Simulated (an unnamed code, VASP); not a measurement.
# Two plane-wave programs on Al6N

INCAR

```
SYSTEM = Al6N
PREC = Accurate
ENCUT = 600
EDIFF = 1E-6
ISMEAR = 0
SIGMA = 0.2
LREAL = .FALSE.
LASPH = .TRUE.
NELM = 100
ALGO = Normal
ISIF = 3
LWAVE = .FALSE.
LCHARG = .FALSE.
GGA = PE
IBRION = 2
NSW = 36
EDIFFG = -0.08
```

KPOINTS

```
regular mesh
0
G
  6 6 2
  0 0 0
```

File POSCAR:

```
Al6N
1.0
    2.9000000000      0.0000000000      0.0000000000
   -1.4500000000      2.5114736700      0.0000000000
    0.0000000000      0.0000000000     13.6500000000
Al N
6 1
Direct
    0.3333333300      0.6666666700      0.0900000000
    0.6666666700      0.3333333300      0.9100000000
    0.6666666700      0.3333333300      0.4200000000
    0.3333333300      0.6666666700      0.5800000000
    0.0000000000      0.0000000000      0.7420000000
    0.0000000000      0.0000000000      0.2580000000
    0.0000000000      0.0000000000      0.0000000000
```

Input for the unnamed code:

```yaml
crystal:
  lattice:
    - [2.9, 0.0, 0.0]
    - [-1.45, 2.51147367, 0.0]
    - [0.0, 0.0, 13.65]
  atoms:
    - { symbol: Al, position: [0.33333333, 0.66666667, 0.09] }
    - { symbol: Al, position: [0.66666667, 0.33333333, 0.91] }
    - { symbol: Al, position: [0.66666667, 0.33333333, 0.42] }
    - { symbol: Al, position: [0.33333333, 0.66666667, 0.58] }
    - { symbol: Al, position: [0.0, 0.0, 0.742] }
    - { symbol: Al, position: [0.0, 0.0, 0.258] }
    - { symbol: "N", position: [0.0, 0.0, 0.0] }
basis:
  ecutwfc: 420
kpoints:
  mp_grid: { grid: [6, 6, 2] }
hamiltonian:
  xc: pbe
scf:
  occupations: { method: gaussian, width: 0.2 }
  lower_state_search: "off"
output:
  forces: true
  stress: true
  eigenvalues: true
relax:
  adjacent_minimum: "off"
  f_tol: 0.08
  max_steps: 16
  cell: { stress_tol: 0.8 }
```

Alike in both runs: task relaxation of cell and atoms; functional PBE; k mesh 6 × 6 × 2; occupations gaussian, width 0.2 eV; no spin polarisation.

```csv
,VASP,unnamed code
version,VASP 6.6.1,unnamed code
potentials or method,"VASP PAW PBE potentials, release 64 (Al, N), cutoff 600 eV","scalar-relativistic, plane waves, PAW"
valence electrons in the cell,23,23
```

The unnamed code gave:

| Quantity | Value |
| --- | --- |
| gap on the k mesh at the Fermi level, each at its own relaxed structure (eV) | none |
| relaxed volume (Å³/atom) | 14.43 |
| relaxed cell length with the largest relative difference (Å) | 13.992 |

Q: Estimate VASP's values.

A: gap on the k mesh at the Fermi level, each at its own relaxed structure (eV): none; relaxed volume (Å³/atom): 14.40; relaxed cell length with the largest relative difference (Å): 14.099.

A gap of «none» marks a metal or a gap that the smearing closes.

The k mesh is coarse, so the values compare programs but aren't converged. Noted on VASP's run: too few bands were computed for a metal, which may touch its energy and stress.

Time and hardware:

- unnamed code: 13 s of wall time on 1 thread of an Intel Xeon at 2.7 GHz, started by `dft run input.yaml --threads 1 --pin off --max-ram 2560MiB --backend cpu --events-out ev --progress --plain --runs-dir out`.

Each run was timed once on a shared host, so it is rough. The unnamed code's time covers its whole relaxation, of 6 steps. The unnamed code was a development build. These times show the scale of the cost.

Checking the settings:

The output of the VASP run above holds a warning:

```
Your highest band is occupied at some k-points! Unless you are
performing a calculation for an insulator or semiconductor, without
unoccupied bands, you have included TOO FEW BANDS!! Please increase
the parameter NBANDS in file INCAR to ensure that the highest band
is unoccupied at all k-points. It is always recommended to include
a few unoccupied bands to accelerate the convergence of
molecular-dynamics runs (even for insulators or semiconductors),
since the presence of unoccupied bands improves wavefunction
prediction and helps to suppress 'band-crossings'.
```

With 15 bands the highest one wasn't always empty. A run without an empty band can't tell whether further states should be occupied, and if they should, its results are off.

So the calculation was run again with this line in the INCAR, and nothing else changed:

```
NBANDS = 21
```

The warning no longer appears.

|  | first run | second run |
| --- | --- | --- |
| relaxed volume per atom (Å³) | 14.40 | 14.40 |
| relaxed length of the third cell vector (Å) | 14.099 | 14.096 |

Here the values hardly move, which could only be known by checking.

Both runs used VASP 6.6.1, the later one in a build with local bug fixes.
